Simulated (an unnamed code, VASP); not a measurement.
# Cross-check of BN (Qingsongite) between VASP and the unnamed code, part 2 of 2

Aim: how closely do two programs agree when they are given the same cell, functional and k mesh?

VASP 6.6.1 and the unnamed code.

So far: The starting structure; VASP: G0W0 gap, PBE.

## Step 3: unnamed code: G0W0 gap, PBE

Level of this step: the unnamed code beside VASP: G0W0 on Kohn-Sham DFT, plane waves, PBE, G0W0 (unnamed code).

The unnamed code runs on its default PAW (the set named soft_2) files.

The same cell, functional and mesh now go to the unnamed code, which takes its cutoff from its data sets.

File input.yaml:

```yaml
crystal:
  lattice:
    - [0.0, 1.8075, 1.8075]
    - [1.8075, 0.0, 1.8075]
    - [1.8075, 1.8075, 0.0]
  atoms:
    - { symbol: B, position: [0.0, 0.0, 0.0] }
    - { symbol: "N", position: [0.25, 0.25, 0.25] }
hamiltonian:
  xc: pbe
  pseudopotentials: { kind: paw }
kpoints:
  mp_grid: { grid: [10, 10, 10] }
scf:
  occupations: { method: fixed }
gw:
  n_empty_bands: 28
  ecut_chi: 100.0
  qp_bands: [v2, c2]
  qp_kpoints: band_edges
  screening: { model: contour_deformation }
```

The run is started by

```console
> dft run input.yaml --threads 4 --pin off --max-ram 9216MiB --backend cpu --events-out ev --progress --plain --runs-dir out
```

Numbers of over 12 decimals in the logs are rounded to 6 here.

What it wrote:

```text
Engine: dft, x86_64-unknown-linux-gnu
Pseudopotentials: kind: paw
Pseudopotential: B, paw, valence charge 3, recommended cutoff 420 eV (normal), B.paw
Pseudopotential: N, paw, valence charge 5, recommended cutoff 420 eV (normal), N.paw
Functional definition: PBE
  parameter kappa = 0.804
  parameter beta = 0.066725
  exchange = pbe_x(kappa = kappa, mu = beta*pi^2/3)
  correlation = pbe_c(beta = beta)
Crystal: 2 atoms, lattice volume = 11.810 Å³
Basis set: ecut = 420 eV, 259 PW (Γ)
Bands: 8, of which v1, the nominal top of the filled ones, is band 4 counted from 1 (3 counted from 0)
Symmetry: 24 space group operations
Space group: F-43m (ITA 216), of the structure as read, at distance tolerance 2.3e-5 Å
k-points: 47 of 1000 (time reversal used)
Non-local potential: B, projectors of the file, l = 0: 2, l = 1: 2, l = 2: 1
Non-local potential: N, projectors of the file, l = 0: 2, l = 1: 2, l = 2: 1
PAW form: soft (Blöchl's): semilocal exchange-correlation on the pseudo side does not see the compensation charge
PAW one-centre angular grid: B, 110 points (default); XC on 64 Gauss nodes
PAW one-centre angular grid: N, 110 points (default); XC on 64 Gauss nodes
Initial density: superposition of atomic densities (neutral atoms: chi_scale 0, normalization atom), corrected by the library's trained network
Initial wavefunctions: pseudopotential atomic-orbital guess
Functional: x = pbe(κ = 0.804, μ = 0.219515), c = pbe(β = 0.066725)
SCF iter   1: F=—  HF=-542.274610 eV  |F-HF|=—  |Δ(HF+E_count)|=         —  Δρ=1.55e-3  dr2=1.44e-4  ethr=1.77e-3  ⟨swp⟩=3.8  Hψ=2143  notcnv=0  defer=73
preconditioner: auto → none  [insulator: Δε(μ)=4.474 eV  Ē_g=20.011 eV  n_scr=0 (ndim 8)  ℏωp=30.6 eV  f_vac=0.000  ε∞_Penn≈3.3]
SCF iter   2: F=—  HF=-542.274739 eV  |F-HF|=—  |Δ(HF+E_count)|=   1.29e-4  Δρ=8.24e-4  dr2=2.23e-5  ethr=1.80e-6  ⟨swp⟩=2.1  Hψ=1029  notcnv=0  defer=83
SCF iter   3: F=—  HF=-542.274784 eV  |F-HF|=—  |Δ(HF+E_count)|=   4.50e-5  Δρ=3.59e-4  dr2=5.49e-6  ethr=2.79e-7  ⟨swp⟩=2.3  Hψ=550  notcnv=0  defer=37
iter 4 did not close the SCF: its close was put off for the readings that it lacked (scf_convergence_deferred on its scf_iter line)
SCF iter   4: F=-542.274798 eV  HF=-542.274798 eV  |F-HF|=1.69e-8  |Δ(HF+E_count)|=   1.44e-5  Δρ=2.21e-5  dr2=1.64e-8  ethr=6.86e-8  ⟨swp⟩=2.3  Hψ=544  notcnv=0  defer=58
iter 5 did not close the SCF: its close was put off for the readings that it lacked (scf_convergence_deferred on its scf_iter line)
SCF iter   5: F=-542.274798 eV  HF=-542.274798 eV  |F-HF|=3.39e-9  |Δ(HF+E_count)|=   1.94e-8  Δρ=6.64e-6  dr2=1.28e-9  ethr=2.05e-10  ⟨swp⟩=2.4  Hψ=531  notcnv=0  defer=58
SCF iter   6: F=-542.274798 eV  HF=-542.274798 eV  |F-HF|=5.80e-12  |Δ(HF+E_count)|=   3.79e-9  Δρ=6.57e-7  dr2=1.89e-11  ethr=1.60e-11  ⟨swp⟩=3.0  Hψ=1773  notcnv=0
SCF 1 converged in 6 iterations: F = -542.274798 eV  dr2 = 1.89e-11
  greatest PAW one-centre occupation: 0.787 electrons in one spin orbital (limit 2), on the N atom at site 1 (counted from 0), in its partial waves of l = 0
NSCF: frozen V_eff on 47 k-points
G₀W₀ screening: q 1/47
G₀W₀ screening: q 2/47 (q-point 33)
G₀W₀ screening: q 3/47 (q-point 34)
G₀W₀ screening: q 4/47 (q-point 37)
G₀W₀ screening: q 5/47 (q-point 38)
G₀W₀ screening: q 6/47 (q-point 39)
G₀W₀ screening: q 7/47 (q-point 42)
G₀W₀ screening: q 8/47
G₀W₀ screening: q 9/47
G₀W₀ screening: q 10/47
G₀W₀ screening: q 11/47
G₀W₀ screening: q 12/47
G₀W₀ screening: q 13/47
G₀W₀ screening: q 14/47
G₀W₀ screening: q 15/47 (q-point 17)
G₀W₀ screening: q 16/47 (q-point 18)
G₀W₀ screening: q 17/47 (q-point 19)
G₀W₀ screening: q 18/47 (q-point 20)
G₀W₀ screening: q 19/47 (q-point 21)
G₀W₀ screening: q 20/47 (q-point 24)
G₀W₀ screening: q 21/47 (q-point 25)
G₀W₀ screening: q 22/47 (q-point 26)
G₀W₀ screening: q 23/47 (q-point 29)
G₀W₀ screening: q 24/47 (q-point 32)
G₀W₀ screening: q 25/47 (q-point 35)
G₀W₀ screening: q 26/47 (q-point 36)
G₀W₀ screening: q 27/47 (q-point 40)
G₀W₀ screening: q 28/47 (q-point 41)
G₀W₀ screening: q 29/47 (q-point 43)
G₀W₀ screening: q 30/47 (q-point 45)
G₀W₀ screening: q 31/47 (q-point 46)
G₀W₀ screening: q 32/47 (q-point 15)
[...]
G₀W₀ screening: q 40/47 (q-point 4)
G₀W₀ screening: q 41/47 (q-point 5)
G₀W₀ screening: q 42/47 (q-point 7)
G₀W₀ screening: q 43/47 (q-point 16)
G₀W₀ screening: q 44/47 (q-point 23)
G₀W₀ screening: q 45/47 (q-point 28)
G₀W₀ screening: q 46/47 (q-point 6)
G₀W₀ screening: q 47/47 (q-point 31)
G₀W₀ self-energy: k 1/15
G₀W₀ self-energy: k 2/15
G₀W₀ self-energy: k 3/15
G₀W₀ self-energy: k 4/15
G₀W₀ self-energy: k 5/15
G₀W₀ self-energy: k 6/15
G₀W₀ self-energy: k 7/15
G₀W₀ self-energy: k 8/15
G₀W₀ self-energy: k 9/15
G₀W₀ self-energy: k 10/15
G₀W₀ self-energy: k 11/15
G₀W₀ self-energy: k 12/15
G₀W₀ self-energy: k 13/15
G₀W₀ self-energy: k 14/15
G₀W₀ self-energy: k 15/15
NSCF: frozen V_eff on 1 k-points
NSCF: frozen V_eff on 1 k-points
SCF converged after 6 iterations
Free energy (F): -542.274798 eV
Harris-Foulkes:  -542.274798 eV  (|F-HF|=5.80e-12)
Internal energy: -542.274798 eV  (E = F + TS)
E sigma→0 (E₀):  -542.274798 eV
Fermi energy:    11.179538 eV
--- Per-component energies (eV) ---
  E_band       = 26.443041
  E_kinetic    = 185.619642
  E_local      = -175.300782  (includes V_loc(G=0)·N_el)
  E_nonlocal   = 56.582093
  E_hartree    = 49.108508
  E_xc         = -93.448018
  E_vxc        = -116.232272  (∫ρ·V_xc dr)
  E_paw        = -206.451694  (= ΣΔE_a)
  E_vpaw       = -22.442771  (= ΣTr[D̂ρ^β])
  E_aug_tail   = 0.000103  (compensation charges beyond the density's cutoff)
  E_ewald      = -358.384650
  E_smearing   = -0.000000  (= −TS)
  E_closure    = 0.000000  (closes the sum)
  Σ components = -542.274798   (vs F -542.274798, Δ=0.00e0)
--- Band table (eV; the first three rows and the last of 47) ---
  k-point 0: bands = ["-9.0521", "11.1795", "11.1795", "11.1795", "20.0104", "20.0104", "20.0104", "21.5013"]
  k-point 1: bands = ["-8.8089", "9.9116", "10.9262", "10.9262", "20.2773", "20.3938", "20.3938", "22.3010"]
  k-point 2: bands = ["-8.0930", "7.1963", "10.3556", "10.3556", "20.6443", "21.1879", "21.1879", "23.9697"]
  k-point 46: bands = ["-3.1887", "3.2761", "4.5963", "4.8105", "19.9495", "24.2047", "25.2962", "27.2028"]
--- G₀W₀: contour deformation, 6 samples at zero and on the imaginary axis and 3 off it, 1000 q-points, 28 empty bands' worth ---
  eigenvalues of the whole cell's RPA ε∞ on this k-mesh (on a slab, of 1 + 4πα/V) = 4.4553, 4.4553, 4.4553; static W/v taken at q = 0 is 0.224452
  bands read: the sum over 32 bands ends inside a degenerate multiplet in 3 slots, whose members it reads at an even weight; the widest, k=0: bands 31 to 33 (counted from 1) at 2/3 each
  gw.qp_kpoints: band_edges: 15 of 47 stored k-points solved, in 1 pass; an edge of the gap read off the rows below is read off those points alone
    valence top: of the k-points left out ik 7 came nearest to being solved in a further pass, in band 4 (counted from 1, as in the quasiparticle table): it holds the edge there only if its correction is more favourable than any solved in that band by at least 0.939 eV; those differ by 0.538 eV
    conduction bottom: of the k-points left out ik 28 came nearest to being solved in a further pass, in band 5 (counted from 1, as in the quasiparticle table): it holds the edge there only if its correction is more favourable than any solved in that band by at least 0.776 eV; those differ by 0.718 eV
    ik  band        ε_KS         Σx   Σc(E_QP)       V_xc       Z   E_QP_lin       E_QP  E_QP is
     0     3     11.1795   -22.8375     3.0607   -19.2871  0.8291    10.6889    10.6899  root
     0     4     11.1795   -22.8375     3.0607   -19.2871  0.8291    10.6889    10.6899  root
     0     5     20.0104    -7.9648    -5.2025   -14.6792  0.8403    21.5333    21.5223  root
     0     6     20.0104    -7.9648    -5.2025   -14.6792  0.8403    21.5333    21.5223  root
     1     3     10.9262   -22.7201     3.0941   -19.1046  0.8286    10.4037    10.4048  root
     1     4     10.9262   -22.7201     3.0941   -19.1046  0.8286    10.4037    10.4048  root
     1     5     20.2773    -8.6021    -5.2156   -15.2683  0.8383    21.7383    21.7280  root
     1     6     20.3938    -8.0422    -5.2860   -14.8766  0.8382    21.9541    21.9423  root
     2     3     10.3556   -22.5677     3.2014   -18.7737  0.8272     9.7616     9.7631  root
     2     4     10.3556   -22.5677     3.2014   -18.7737  0.8272     9.7616     9.7631  root
     2     5     20.6443    -9.2599    -5.2776   -15.9204  0.8360    22.0370    22.0272  root
     2     6     21.1879    -8.0727    -5.4733   -15.1553  0.8341    22.8111    22.7972  root
     3     3      9.7773   -22.5271     3.3404   -18.5235  0.8253     9.1122     9.1141  root
     3     4      9.7773   -22.5271     3.3404   -18.5235  0.8253     9.1122     9.1141  root
     3     5     20.9857    -9.6937    -5.3250   -16.3639  0.8344    22.3404    22.3310  root
     3     6     21.7559    -7.9157    -5.5830   -15.1120  0.8325    23.3840    23.3693  root
     4     3      9.3784   -22.5475     3.4476   -18.3899  0.8239     8.6661     8.6684  root
     4     4      9.3784   -22.5475     3.4476   -18.3899  0.8239     8.6661     8.6684  root
     4     5     21.2304    -9.9902    -5.3487   -16.6618  0.8335    22.5626    22.5533  root
     4     6     21.9045    -7.7203    -5.5668   -14.8579  0.8338    23.4893    23.4754  root
     5     3      9.2388   -22.5620     3.4868   -18.3488  0.8234     8.5100     8.5124  root
     5     4      9.2388   -22.5620     3.4868   -18.3488  0.8234     8.5100     8.5124  root
     5     5     21.3173   -10.0960    -5.3552   -16.7668  0.8332    22.6420    22.6329  root
     5     6     21.9001    -7.6430    -5.5423   -14.7330  0.8348    23.4612    23.4479  root
[...]
34     3      7.1596   -22.5816     3.9782   -17.6169  0.8147     6.1674     6.1731  root
    34     4      8.2574   -22.2173     3.6355   -17.7431  0.8205     7.4150     7.4186  root
    34     5     20.9613    -7.7664    -5.2459   -14.3524  0.8390    22.3107    22.3015  root
    34     6     22.0687    -8.7744    -5.5981   -15.8105  0.8310    23.5188    23.5068  root
    39     3      5.6465   -22.2713     4.2975   -16.8322  0.8070     4.4955     4.5048  root
    39     4      8.4766   -22.2528     3.5869   -17.8448  0.8213     7.6522     7.6555  root
    39     5     21.1159    -8.3897    -5.2944   -15.0880  0.8343    22.5305    22.5197  root
    39     6     22.2461    -7.7937    -5.6999   -14.9523  0.8323    23.7174    23.7047  root
```

Run time: 22 s. Hardware: 4 threads of Intel Xeon at 2.60GHz (Ice Lake), shared host; peak memory 0.34 GiB; 67 s of CPU time.

Reading the cycles: dr2 is the Hartree energy of the density residual (eV), the measure of convergence; HF is the Harris–Foulkes estimate of the energy, which meets the free energy F at convergence.

## Step 4: Comparison

Known differences besides the potentials themselves: the two programs' PAW sets differ in cores and partial waves; the cutoff is 420 eV in the unnamed code and 450 eV in VASP; VASP leaves aspherical gradient terms in its spheres out (LASPH is not set), the unnamed code keeps them; the unnamed code integrates over frequency by contour deformation, VASP on a grid of NOMEGA points. Total energies have different zeros and are not compared.

Compared:

```
                 quantity  unnamed  VASP  difference
G0W0 gap on the mesh (eV)    5.81  5.74       +0.07
    PBE gap under it (eV)    4.47  4.46       +0.01
```

## Step 5: Results

```
difference in G0W0 gap on the mesh (G0W0 gap, PBE) : 0.070 eV
```

What this shows: The difference in G0W0 gap on the mesh is 0.070 eV (G0W0 gap, PBE), within the 0.15 eV picked in this series as the mark of a large difference. How closely two codes agree says nothing of how well the functional describes the real material.

[Lines on the potential files, build, host, timing and source positions are cut from VASP's logs without a mark.]

[Logs are printed without paths, hosts, clocks, repeated set-up lines and the standing remarks that a program may print on its own settings, such as how far it seeks lower states.]

[Hosts, paths, dates, database ids (printed as entryN), source tags and the programs' standing remarks are cut or masked in the printed files.]
